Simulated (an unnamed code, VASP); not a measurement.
# Cross-check of MoS2 between VASP and the unnamed code, part 2 of 2

Wanted: the spread between two codes on one cell, functional and k mesh. The cell is taken from a series of runs on this material, whose earlier steps may have relaxed, scaled, displaced or heated it; both programs get it as it stands.

VASP 6.6.1 and the unnamed code, in part a development build.

So far: Set-up; VASP: G0W0 gap, PBEsol.

In doubt: GW ran without a cut-off Coulomb interaction for the vacuum, so the values of those runs are not to be relied on.

## (3) the unnamed code: G0W0 gap, PBEsol

Level of this step: the unnamed code beside VASP: G0W0 on Kohn-Sham DFT, plane waves, PBEsol (unnamed code).

The unnamed code runs on its PAW soft_1 files.

The same cell, functional and mesh now go to the unnamed code, which takes its cutoff from its data sets.

Contents of input.yaml:

```yaml
crystal:
  lattice:
    - [3.1167983966, 0.0, 0.0]
    - [-1.5583991983, 2.6992265899, 0.0]
    - [0.0, 0.0, 11.2]
  atoms:
    - { symbol: Mo, position: [0.3333333333, 0.6666666667, 0.5] }
    - { symbol: S, position: [0.6666666667, 0.3333333333, 0.6396750649] }
    - { symbol: S, position: [0.6666666667, 0.3333333333, 0.3603249351] }
  periodic: [true, true, true]
kpoints:
  mp_grid: { grid: [6, 6, 1] }
hamiltonian:
  xc: pbesol
  pseudopotentials: { kind: paw, paw: { folder: soft_1 }, xc_functional: pbe }
scf:
  occupations: { method: fixed }
gw:
  n_empty_bands: 122
  ecut_chi: 69.0
  qp_bands: [v2, c2]
  qp_kpoints: band_edges
  screening: { model: contour_deformation }
```

Launch:

```bash
dft run input.yaml --threads 4 --pin off --max-ram 17510MiB --backend cpu --events-out ev --progress --plain --runs-dir out
```

Numbers of over 12 decimals in the logs are rounded to 6 here.

The log of the run:

```text
Engine: dft (development build), aarch64-unknown-linux-gnu
Pseudopotentials: kind: paw
Pseudopotential: Mo, paw, valence charge 14, recommended cutoff 420 eV (normal), soft_1/Mo.paw
Pseudopotential: S, paw, valence charge 6, recommended cutoff 420 eV (normal), soft_1/S.paw
Functional definition: PBEsol
  exchange = pbesol_x
  correlation = pbesol_c
davidson cushion auto → on  (no smearing: the cushion is to keep the highest requested band from converging to the state above it; pin scf.eigensolver.cushion to override)
Crystal: 3 atoms, lattice volume = 94.225 Å³
Basis set: ecut = 420 eV, 1825 PW (Γ)
Bands: 17, of which v1, the nominal top of the filled ones, is band 13 counted from 1 (12 counted from 0)
Symmetry: 12 space group operations
Space group: P-6m2 (ITA 187), of the structure as read, at distance tolerance 4.6e-5 Å
k-points: 7 of 36 (time reversal used)
Non-local potential: Mo, projectors of the file, l = 0: 3, l = 1: 2, l = 2: 2, l = 3: 1
Non-local potential: S, projectors of the file, l = 0: 2, l = 1: 2, l = 2: 1
PAW form: soft (Blöchl's): semilocal exchange-correlation on the pseudo side does not see the compensation charge
PAW frozen core: Mo, regenerated for the run's functional, and the local potential with it (the file was generated under x = pbe(κ = 0.804, μ = 0.219515), c = pbe(β = 0.066725))
PAW frozen core: S, regenerated for the run's functional, and the local potential with it (the file was generated under x = pbe(κ = 0.804, μ = 0.219515), c = pbe(β = 0.066725))
PAW one-centre angular grid: Mo, 590 points (default); XC on 64 Gauss nodes
PAW one-centre angular grid: S, 110 points (default); XC on 64 Gauss nodes
Initial density: superposition of atomic densities (neutral atoms: chi_scale 0, normalization atom)
Initial wavefunctions: pseudopotential atomic-orbital guess
Functional: x = pbesol(κ = 0.804, μ = 0.123457), c = pbesol(β = 0.046)
iter 1 solved again at ethr=2.13e-2 eV; its pass at ethr=1.00e-1 eV (dr2=5.54e0 eV) is discarded
SCF iter   1: F=—  HF=-6671.553335 eV  |F-HF|=—  |Δ(HF+E_count)|=         —  Δρ=6.40e-2  dr2=5.52e0  ethr=2.13e-2  ⟨swp⟩=2.1  Hψ=623  notcnv=0
PPCG with updated residuals makes no iteration of this SCF: the run types basis.precision: f64, or is of a kind whose eigensolves stay in double precision
preconditioner: auto → none  [insulator: Δε(μ)=1.835 eV  Ē_g=9.063 eV  n_scr=6 (ndim 8)  ℏωp=16.2 eV  f_vac=0.418  ε∞_Penn≈4.2]
SCF iter   2: F=—  HF=-6672.391045 eV  |F-HF|=—  |Δ(HF+E_count)|=   8.38e-1  Δρ=8.00e-2  dr2=1.72e1  ethr=2.12e-2  ⟨swp⟩=3.4  Hψ=361  notcnv=0  recentre
SCF iter   3: F=—  HF=-6670.470294 eV  |F-HF|=—  |Δ(HF+E_count)|=    1.92e0  Δρ=3.32e-2  dr2=1.60e0  ethr=2.12e-2  ⟨swp⟩=3.3  Hψ=312  notcnv=0
iter 4 solved again at ethr=1.23e-4 eV; its pass at ethr=6.17e-3 eV (dr2=3.19e-2 eV) is discarded
SCF iter   4: F=—  HF=-6670.174403 eV  |F-HF|=—  |Δ(HF+E_count)|=   2.96e-1  Δρ=8.80e-3  dr2=3.21e-2  ethr=1.23e-4  ⟨swp⟩=3.1  Hψ=598  notcnv=0
SCF iter   5: F=—  HF=-6670.169251 eV  |F-HF|=—  |Δ(HF+E_count)|=   5.15e-3  Δρ=2.69e-3  dr2=1.09e-2  ethr=1.23e-4  ⟨swp⟩=3.0  Hψ=286  notcnv=0
SCF iter   6: F=—  HF=-6670.167252 eV  |F-HF|=—  |Δ(HF+E_count)|=   2.00e-3  Δρ=5.20e-4  dr2=1.70e-4  ethr=4.21e-5  ⟨swp⟩=2.7  Hψ=277  notcnv=0
SCF iter   7: F=—  HF=-6670.167240 eV  |F-HF|=—  |Δ(HF+E_count)|=   1.22e-5  Δρ=8.61e-5  dr2=8.86e-6  ethr=6.54e-7  ⟨swp⟩=3.9  Hψ=389  notcnv=0
SCF iter   8: F=—  HF=-6670.167238 eV  |F-HF|=—  |Δ(HF+E_count)|=   1.89e-6  Δρ=2.89e-5  dr2=1.06e-6  ethr=3.41e-8  ⟨swp⟩=3.1  Hψ=343  notcnv=0
SCF iter   9: F=-6670.167238 eV  HF=-6670.167238 eV  |F-HF|=3.51e-8  |Δ(HF+E_count)|=   4.14e-8  Δρ=6.64e-6  dr2=4.61e-8  ethr=4.06e-9  ⟨swp⟩=3.1  Hψ=312  notcnv=0
SCF 1 converged in 9 iterations: F = -6670.167238 eV  dr2 = 4.61e-8
  greatest PAW one-centre occupation: 0.999 electrons in one spin orbital (limit 2), on the Mo atom at site 0 (counted from 0), in its partial waves of l = 0
NSCF: frozen V_eff on 1 k-points
NSCF: frozen V_eff on 1 k-points
[...]
G₀W₀ screening: q 1/7
[... further progress lines ...]
SCF converged after 9 iterations
Free energy (F): -6670.167238 eV
Harris-Foulkes:  -6670.167238 eV  (|F-HF|=3.51e-8)
Internal energy: -6670.167238 eV  (E = F + TS)
E sigma→0 (E₀):  -6670.167238 eV
Fermi energy:    3.197945 eV
--- Per-component energies (eV) ---
  E_band       = -338.982867
  E_kinetic    = 635.951449
  E_local      = -6672.699459  (includes V_loc(G=0)·N_el)
  E_nonlocal   = 219.148656
  E_hartree    = 3022.166873
  E_xc         = -352.323222
  E_vxc        = -385.795144  (∫ρ·V_xc dr)
  E_paw        = -4338.700825  (= ΣΔE_a)
  E_vpaw       = -179.935985  (= ΣTr[D̂ρ^β])
  E_aug_tail   = 0.000041  (compensation charges beyond the density's cutoff)
  E_ewald      = 815.956051
  E_core_change = 0.333199  (= ΣΔE_core)
  E_smearing   = -0.000000  (= −TS)
  E_closure    = -0.000000  (closes the sum)
  Σ components = -6670.167238   (vs F -6670.167238, Δ=0.00e0)
--- Band table (eV; the first three rows and the last of 7) ---
  k-point 0: bands = [... 9 lower, 1.2595, 1.7804, 1.7804, 3.0270, 6.1482, 6.1482, 6.4104, 6.4104]
  k-point 1: bands = [... 9 lower, 1.0545, 1.1856, 2.1100, 2.7968, 5.5415, 5.9259, 5.9875, 6.7741]
  k-point 2: bands = [... 9 lower, 0.3334, 1.4874, 1.9681, 2.1257, 5.5826, 5.5844, 6.7381, 7.5124]
  k-point 6: bands = [... 9 lower, -0.3809, 0.1892, 0.9562, 3.1979, 5.0929, 6.2028, 6.9568, 8.4327]
fft plans: ranked — 6 lengths (probe disabled); 3 noted on the structural route
--- G₀W₀: contour deformation, n_omega = 16, frequency_scale = 25.0000 eV, 36 q-points, 122 empty bands' worth ---
  ε⁻¹(q→0, 0) head = 0.207182
  undamped window: 1.5159 to 1.8590 eV across q-mesh
  static-remainder magnitude (band-truncation diagnostic): 0.0000 eV
  bands read: the sum over 135 bands ends inside a degenerate multiplet in 1 slot, whose members it reads at an even weight; the widest, k=0: bands 135 to 136 (counted from 1) at 1/2 each
  gw.qp_kpoints: band_edges: 7 of 7 stored k-points solved, in 1 pass; an edge of the gap read off the rows below is read off those points alone
    ik  band        ε_KS         Σx   Σc(E_QP)       V_xc       Z   E_QP_lin       E_QP  E_QP is
     0    12  beyond_window: the residue of the level at 3.1979 eV is asked at E = 1.6804 eV, beyond the undamped window of 1.5159 eV
     0    13      3.0270   -18.4837     1.0905   -17.4826  0.7339     3.1163     3.1165  root
     0    14  beyond_window: the residue of the level at 5.0929 eV is asked at E = 6.6088 eV, beyond the undamped window of 1.5159 eV
     0    15  beyond_window: the residue of the level at 5.0929 eV is asked at E = 6.6088 eV, beyond the undamped window of 1.5159 eV
     1    12      2.1100   -18.1765     2.2734   -15.6742  0.7357     1.8799     1.8810  root
     1    13      2.7968   -19.1389     1.2381   -18.0205  0.7307     2.9162     2.9165  root
     1    14      5.5415   -12.9823    -3.7545   -17.4768  0.7360     6.2956     6.2814  root
     1    15      5.9259   -13.7862    -4.1161   -18.8069  0.7422     6.8520     6.8305  root
     2    12      1.9681   -19.6051     2.1015   -17.4840  0.7303     1.9485     1.9485  root
     2    13      2.1257   -18.8167     1.4958   -17.4060  0.7271     2.2105     2.2108  root
     2    14      5.5826   -13.9098    -4.0484   -18.7910  0.7305     6.4350     6.4153  root
     2    15      5.5844   -15.3883    -3.9958   -20.3033  0.7273     6.5272     6.5036  root
     3    12      2.3715   -18.8745     2.0739   -16.6931  0.7374     2.2638     2.2640  root
     3    13      2.5199   -18.1470     1.4850   -16.6332  0.7394     2.4912     2.4912  root
     3    14  beyond_window: the residue of the level at 5.0929 eV is asked at E = 6.6309 eV, beyond the undamped window of 1.5381 eV
     3    15  beyond_window: the residue of the level at 5.0929 eV is asked at E = 6.6309 eV, beyond the undamped window of 1.5381 eV
     4    12      2.1661   -18.6262     2.4024   -15.9987  0.7335     1.9400     1.9411  root
     4    13      2.3723   -19.8586     1.4519   -18.5714  0.7256     2.5364     2.5370  root
     4    14      5.1205   -13.2708    -3.6282   -17.6661  0.7408     5.9012     5.8876  root
     4    15  beyond_window: the residue of the level at 5.0929 eV is asked at E = 6.6309 eV, beyond the undamped window of 1.5381 eV
     5    12  beyond_window: the residue of the level at 3.1979 eV is asked at E = 1.3240 eV, beyond the undamped window of 1.8368 eV
     5    13      2.7151   -19.2146     1.1751   -18.1869  0.7339     2.8620     2.8624  root
     5    14      5.5551   -15.1665    -3.8955   -19.9387  0.7287     6.4529     6.4317  root
     5    15  beyond_window: the residue of the level at 5.0929 eV is asked at E = 6.9297 eV, beyond the undamped window of 1.8368 eV
     6    12  beyond_window: the residue of the level at 3.1979 eV is asked at E = 0.9562 eV, beyond the undamped window of 1.5159 eV
     6    13      3.1979   -19.2874     0.6544   -18.8726  0.7363     3.4367     3.4375  root
     6    14      5.0929   -16.0936    -3.6531   -20.6815  0.7336     6.0482     6.0276  root
     6    15  beyond_window: the residue of the level at 5.0929 eV is asked at E = 6.6088 eV, beyond the undamped window of 1.5159 eV
```

Wall time 15 s (4 threads of Arm Neoverse V1, shared host); peak memory 0.56 GiB.

In the SCF lines HF is the Harris–Foulkes energy and dr2 the Hartree energy of the density residual, in eV; the loop may stop once dr2 is under the threshold and the program's other checks hold. Hψ counts applications of the Hamiltonian.

## (4) Side by side

Known differences besides the potentials themselves: fixed occupations in the unnamed code, narrow Gaussian smearing in VASP; the cutoff is 420 eV in the unnamed code and 370 eV in VASP; the unnamed code makes its cores anew for this functional, VASP keeps those of its PBE data sets; the unnamed code integrates over frequency by contour deformation, VASP on a grid of NOMEGA points; the unnamed code's G0W0 levels solve the quasiparticle equation, VASP's are linearised. Total energies have different zeros and are not compared.

The two programs side by side:

```
                   quantity  unnamed  VASP  difference
  G0W0 gap on the mesh (eV)    2.45  2.56       -0.11
Kohn-Sham gap under it (eV)    1.89  1.90        0.00
```

With vacuum in the cell, a pressure given here is an average over mostly empty space and none of the material.

## (5) Outcome

```
difference in G0W0 gap on the mesh (G0W0 gap, PBEsol) : -0.11 eV
```

What this shows: The difference in G0W0 gap on the mesh is -0.11 eV (G0W0 gap, PBEsol). Such differences can come from data sets, numerical settings and the points named under the comparisons, not from the functional's error against experiment.

## Rerun on a finer frequency grid

The main run discussed here is shown in an earlier part, not in this one.

VASP gave no warning about it, but the frequency grid of VASP's G0W0 run is coarse. NOMEGA = 64 has to cover frequencies up to 187 eV, and near 10 eV its points are 0.70 eV apart. Unless CSHIFT is set, fewer frequencies also mean a wider broadening of the response, and a wide broadening shifts the quasiparticle levels.

The rerun takes more frequencies, sets the end of the grid's dense part (OMEGAMAX), and fixes CSHIFT so that grid and broadening can be tested one at a time. After a fresh ground state and empty bands, the GW step runs with these changes:

```diff
-NOMEGA = 64
+NOMEGA = 384
+MAXMEM = 1400
+OMEGAMAX = 30
+CSHIFT = 0.2
```

MAXMEM only caps each rank's memory. Started by `mpirun -np 15 vasp_std`, it gives these band edges in OUTCAR:

```text
 k-point   7 :       0.3333    0.3333    0.0000
  band No.  KS-energies  QP-energies   sigma(KS)   V_xc(KS)     V^pw_x(r,r')   Z            occupation Imag(sigma)
    ...
     13       1.2516       1.5108     -15.8969     -16.2414     -16.6795       0.7525       2.0000       0.0183
    ...
 k-point   5 :       0.1667    0.1667    0.0000
  band No.  KS-energies  QP-energies   sigma(KS)   V_xc(KS)     V^pw_x(r,r')   Z            occupation Imag(sigma)
    ...
     14       3.1743       3.9736     -14.0212     -15.0813     -10.6802       0.7539       0.0000      -0.0392
```

The series that tests it:

| run | NOMEGA | OMEGAMAX (eV) | CSHIFT (eV) | spacing near 10 eV (eV) | gap (eV) |
| --- | --- | --- | --- | --- | --- |
| first run | 64 | default | default | 0.70 | 2.561 |
| the same again | 64 | default | default | 0.70 | 2.561 |
| test | 192 | 30 | 0.4 | 0.29 | 2.475 |
| test | 192 | 30 | 0.2 | 0.29 | 2.463 |
| rerun | 384 | 30 | 0.2 | 0.15 | 2.463 |

Doubling the grid from 192 to 384 points moves the gap by under 1 meV. Halving the broadening from 0.4 to 0.2 eV moves it by 12 meV. That leaves about 0.02 eV of doubt from the frequency integration. The first run was on 1 × NVIDIA H100 80GB HBM3 (shared with other runs) with 1 MPI rank × 4 threads of AMD EPYC 7R13 (Zen 3), shared host. The new runs used another build of VASP 6.6.1, on 15 MPI ranks of AMD EPYC (Zen 4) in a virtual machine, shared host.

The quasiparticle gap on this mesh is 2.46 eV, not 2.56 eV: the first grid put it 0.10 eV (4 %) too high. The GW correction to the starting gap is +0.57 eV in place of +0.67 eV. Anything else that rests on VASP's first quasiparticle levels still carries the first grid's error. Convergence in the bands, the response cutoff and the k mesh is a separate matter, which this test doesn't settle.

Beside the unnamed code, whose run is unchanged:

| quantity (eV) | unnamed code | VASP, first | VASP, rerun | difference, first | difference, rerun |
| --- | --- | --- | --- | --- | --- |
| G0W0 gap | 2.45 | 2.56 | 2.46 | -0.11 | -0.01 |

The two programs' G0W0 gaps were 0.11 eV apart, and now are 0.01 eV apart. Most of the first difference came from VASP's frequency grid.

[Lines on the potential files, build, host, timing and source positions are cut from VASP's logs without a mark.]

[Logs are printed without paths, hosts, clocks, repeated set-up lines and the standing remarks that a program may print on its own settings, such as how far it seeks lower states.]

[Hosts, paths, dates, database ids (printed as entryN), source tags and the programs' standing remarks are cut or masked in the printed files.]
